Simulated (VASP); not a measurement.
# Eu3Mg (Pm-3m) in VASP: a series of runs, part 2 of 2

VASP 6.6.1.

## 3. Single point, PBEsol, collinear spin, ferromagnetic start

File INCAR:

```
SYSTEM = Eu3Mg
ALGO = Normal
EDIFF = 1E-6
ENCUT = 520
GGA = PS
ISIF = 2
ISMEAR = -1
ISPIN = 2
LASPH = .TRUE.
LCHARG = .FALSE.
LMAXMIX = 6
LORBIT = 11
LREAL = .FALSE.
LWAVE = .FALSE.
MAGMOM = 7 7 7 0
NBANDS = 38
NELM = 150
PREC = Accurate
SIGMA = 0.1
```

File KPOINTS:

```
k-points
0
G
  4 4 4
  0 0 0
```

File POSCAR:

```
Eu3Mg
1.0
    5.2990734000      0.0000000000      0.0000000000
    0.0000000000      5.2990734000      0.0000000000
    0.0000000000      0.0000000000      5.2990734000
Eu Mg
3 1
Direct
    0.5000000000      0.5000000000      0.0000000000
    0.5000000000      0.0000000000      0.5000000000
    0.0000000000      0.5000000000      0.5000000000
    0.0000000000      0.0000000000      0.0000000000
```

Potentials or basis: VASP PAW PBE potentials, release 64 (Eu, Mg).

Started as:

```
> cat potpaw_PBE.64/Eu/POTCAR potpaw_PBE.64/Mg/POTCAR > POTCAR
> mpirun -np 1 vasp_std > vasp.out
```

OUTCAR:

```text
SYSTEM = Eu3Mg
   EDIFF = 1E-6
   ENCUT = 520
   GGA = PS
   ISIF = 2
   ISMEAR = -1
   ISPIN = 2
   LASPH = .TRUE.
   LORBIT = 11
   LREAL = .FALSE.
   NELM = 150
   PREC = Accurate

 ion  position               nearest neighbor table
   1  0.500  0.500  0.000-
   2  0.500  0.000  0.500-
   3  0.000  0.500  0.500-
   4  0.000  0.000  0.000-

  LATTYP: Found a simple cubic cell.
 ALAT       =     5.2990734000

  Lattice vectors:

[... 1028 lines left out ...]
     5.299073400  0.000000000  0.000000000     0.188712238  0.000000000  0.000000000
     0.000000000  5.299073400  0.000000000     0.000000000  0.188712238  0.000000000
     0.000000000  0.000000000  5.299073400     0.000000000  0.000000000  0.188712238

 POSITION                                       TOTAL-FORCE (eV/Angst)
 -----------------------------------------------------------------------------------
      2.64954      2.64954      0.00000         0.000000      0.000000      0.000000
      2.64954      0.00000      2.64954         0.000000      0.000000      0.000000
      0.00000      2.64954      2.64954         0.000000      0.000000      0.000000
      0.00000      0.00000      0.00000         0.000000      0.000000      0.000000
 -----------------------------------------------------------------------------------
    total drift:                                0.000000     -0.000000     -0.000000

  FREE ENERGIE OF THE ION-ELECTRON SYSTEM (eV)
  ---------------------------------------------------
  free  energy   TOTEN  =       -36.9027169224 eV

  energy  without entropy=      -36.7252548583  energy(sigma->0) =      -36.81398589

 total charge

# of ion       s       p       d       f       tot
--------------------------------------------------
    1        2.079   5.680   0.331   6.611  14.701
    2        2.079   5.680   0.331   6.611  14.701
    3        2.079   5.680   0.331   6.611  14.701
    4        0.226   0.098   0.005   0.000   0.330
--------------------------------------------------
tot          6.462  17.139   0.997  19.834  44.433

 magnetization (x)

# of ion       s       p       d       f       tot
--------------------------------------------------
    1        0.003  -0.083   0.174   6.608   6.702
    2        0.003  -0.083   0.174   6.608   6.702
    3        0.003  -0.083   0.174   6.608   6.702
    4       -0.015   0.017   0.002   0.000   0.004
--------------------------------------------------
tot         -0.006  -0.231   0.524  19.823  20.110
```

OSZICAR:

```text
N       E                     dE             d eps       ncg     rms          rms(c)
DAV:   1     0.561709233478E+03    0.56171E+03   -0.17654E+04  1858   0.580E+03
DAV:   2     0.181956929337E+03   -0.37975E+03   -0.32189E+03  2202   0.494E+02
DAV:   3     0.370281586598E+01   -0.17825E+03   -0.17293E+03  2446   0.322E+02
[... lines left out ...]
DAV:  60    -0.369027123808E+02   -0.17445E-05   -0.17954E-05  1458   0.220E-02    0.168E-01
DAV:  61    -0.369027136635E+02   -0.12827E-05   -0.13364E-05  1170   0.188E-02    0.147E-01
DAV:  62    -0.369027149024E+02   -0.12389E-05   -0.11557E-05  1098   0.146E-02    0.126E-01
DAV:  63    -0.369027160943E+02   -0.11919E-05   -0.99435E-06  1364   0.167E-02    0.109E-01
DAV:  64    -0.369027165287E+02   -0.43438E-06   -0.10031E-05  1162   0.182E-02    0.104E-01
DAV:  65    -0.369027169224E+02   -0.39374E-06   -0.87004E-06  1058   0.117E-02
   1 F= -.36902717E+02 E0= -.36813986E+02  d E =-.177462E+00  mag=    22.2528
```

stdout:

```text
POSCAR found type information on POSCAR EuMg
 POSCAR found :  2 types and       4 ions
 scaLAPACK will be used
 -----------------------------------------------------------------------------
[... 28 lines left out ...]
|     a few unoccupied bands to accelerate the convergence of                 |
|     molecular-dynamics runs (even for insulators or semiconductors),        |
|     since the presence of unoccupied bands improves wavefunction            |
|     prediction and helps to suppress 'band-crossings'.                      |
|                                                                             |
 -----------------------------------------------------------------------------
```

Run time: 10 min. Hardware: 1 thread of Intel Xeon Platinum 8488C (Sapphire Rapids), shared host; peak memory 0.35 GiB.

Results:

```
Free energy                                           : -36.9027 eV
Pressure                                              : -1.8 GPa
Net moment                                            : 22.25 μB per cell
Site moments                                          : Eu +6.70; Mg +0.00 μB
Valence electrons inside the program's atomic spheres : Eu 14.70; Mg 0.33
```

Caveat: the highest band isn't always empty, so the run may have too few bands; the PAW data sets were made with another functional, which shifts forces and pressure a little; spin-orbit coupling is left out, which moves the levels of the heavy elements; semilocal functionals describe open f shells poorly, which spoils levels, moments and volumes. The state reached can hang on the start; a lower one may exist.

## 4. Single point, BLYP, collinear spin, ferromagnetic start

File INCAR:

```
SYSTEM = Eu3Mg
PREC = Accurate ; ENCUT = 520
EDIFF = 1E-6 ; ISMEAR = -1
SIGMA = 0.1 ; LREAL = .False.
LASPH = .True. ; NELM = 150
ALGO = Normal ; ISIF = 2
LWAVE = .False. ; LCHARG = .True.
ISPIN = 2 ; MAGMOM = 7 7 7 0
LORBIT = 11 ; LMAXMIX = 6
GGA = B5 ; ALDAX = 1.0
AGGAX = 1.0 ; AGGAC = 1.0
ALDAC = 0.0 ; LELF = .True.
LVHAR = .True. ; NBANDS = 38
```

File KPOINTS:

```
regular mesh
0
Gamma
  4 4 4
  0 0 0
```

POSCAR is that of step 3.

Started as:

```
> cat potpaw_PBE.64/Eu/POTCAR potpaw_PBE.64/Mg/POTCAR > POTCAR
> mpirun -np 1 vasp_std > vasp.out
```

Run time: 22 min. Hardware: 1 thread of Intel Xeon Platinum 8488C (Sapphire Rapids), shared host; peak memory 0.36 GiB.

The run converged. Its results:

```yaml
Free_energy: -32.2136 eV
Pressure: 0.6 GPa
Net_moment: 21.95 μB per cell
Site_moments: Eu +6.71; Mg +0.00 μB
Valence_electrons_inside_the_program's_atomic_spheres: Eu 14.75; Mg 0.36
```

Levels at points of the mesh, in eV from the Fermi level:
Spin up:
```csv
k point,band 34,band 35,band 36,band 37,band 38
"(0.00, 0.00, 0.00)",-0.46,-0.46,-0.45,-0.45,-0.25
"(0.50, 0.00, 0.00)",-0.50,-0.45,-0.43,-0.03,-0.03
"(0.50, 0.50, 0.00)",-0.47,-0.47,-0.46,-0.44,-0.09
"(0.50, 0.50, 0.50)",-0.44,-0.44,-0.44,-0.44,0.31
```
Spin down:
| k point | band 14 | band 15 | band 16 | band 17 | band 18 | band 19 |
| --- | --- | --- | --- | --- | --- | --- |
| (0.00, 0.00, 0.00) | -1.46 | -0.13 | -0.13 | 0.59 | 0.59 | 0.59 |
| (0.50, 0.00, 0.00) | -2.29 | -0.27 | 0.44 | 0.44 | 1.04 | 1.16 |
| (0.50, 0.50, 0.00) | -1.16 | -1.16 | -0.10 | 0.15 | 1.28 | 1.28 |
| (0.50, 0.50, 0.50) | -0.58 | -0.58 | -0.58 | 0.55 | 0.55 | 0.55 |

Caveat: the highest band isn't always empty, so the run may have too few bands; the PAW data sets were made with another functional, which shifts forces and pressure a little; spin-orbit coupling is left out, which moves the levels of the heavy elements; semilocal functionals describe open f shells poorly, which spoils levels, moments and volumes.

## 5. Overview

```csv
level,pressure (GPa),moment (μB)
LDA,-3.0,22.06
PBEsol,-1.8,22.25
BLYP,0.6,21.95
```

Alike in all rows: task single point; potentials or basis VASP PAW PBE potentials, release 64 (Eu, Mg); spin collinear, ferromagnetic start; cell as given; k mesh 4 × 4 × 4; cutoff (eV) 520; smearing fermi-dirac 0.1 eV.

The pressure there spans -3.0 GPa (LDA) to 0.6 GPa (BLYP); a positive pressure means that this level wants a larger cell, a negative one a smaller.

Caveats: the highest band isn't always empty, so the run may have too few bands; the PAW data sets were made with another functional, which shifts forces and pressure a little; spin-orbit coupling is left out, which moves the levels of the heavy elements; semilocal functionals describe open f shells poorly, which spoils levels, moments and volumes; the cell stands under tension (at least some runs).

Absolute energies hang on the potentials; compare differences alone.

A closer look at the VASP input:

The output of the VASP runs behind these results holds a warning:

```
Your highest band is occupied at some k-points! Unless you are
performing a calculation for an insulator or semiconductor, without
unoccupied bands, you have included TOO FEW BANDS!! Please increase
the parameter NBANDS in file INCAR to ensure that the highest band
is unoccupied at all k-points. It is always recommended to include
a few unoccupied bands to accelerate the convergence of
molecular-dynamics runs (even for insulators or semiconductors),
since the presence of unoccupied bands improves wavefunction
prediction and helps to suppress 'band-crossings'.
```

With so few bands the highest one wasn't always empty. A run without an empty band can't tell whether further states should be occupied, and if they should, its results are off.

The runs in the next table were repeated with the change shown and all else as before. The warning no longer appears.

| run | change | quantity | first run | second run |
| --- | --- | --- | --- | --- |
| step 3: Eu3Mg, PBEsol, 4×4×4 mesh | NBANDS 38 → 54 | size of the cell's net moment (μB) | 22.25 | 22.68 |
| Eu3Mg, LDA, 4×4×4 mesh; its input isn't in this part, but step 5 uses its results | NBANDS 38 → 54 | size of the cell's net moment (μB) | 22.06 | 22.38 |
| step 4: Eu3Mg, BLYP, 4×4×4 mesh | NBANDS 38 → 54 | size of the cell's net moment (μB) | 21.95 | 22.23 |

As far as this setting goes, the second runs' values are the better ones. The other settings and the input cells are as before, and weren't tested. What the text above works out from the first values needs another look.

All runs used VASP 6.6.1, the later ones in a build with local bug fixes that don't change this comparison. The second runs took 151 s to 284 s each on one core of an Intel Xeon, on a shared host.
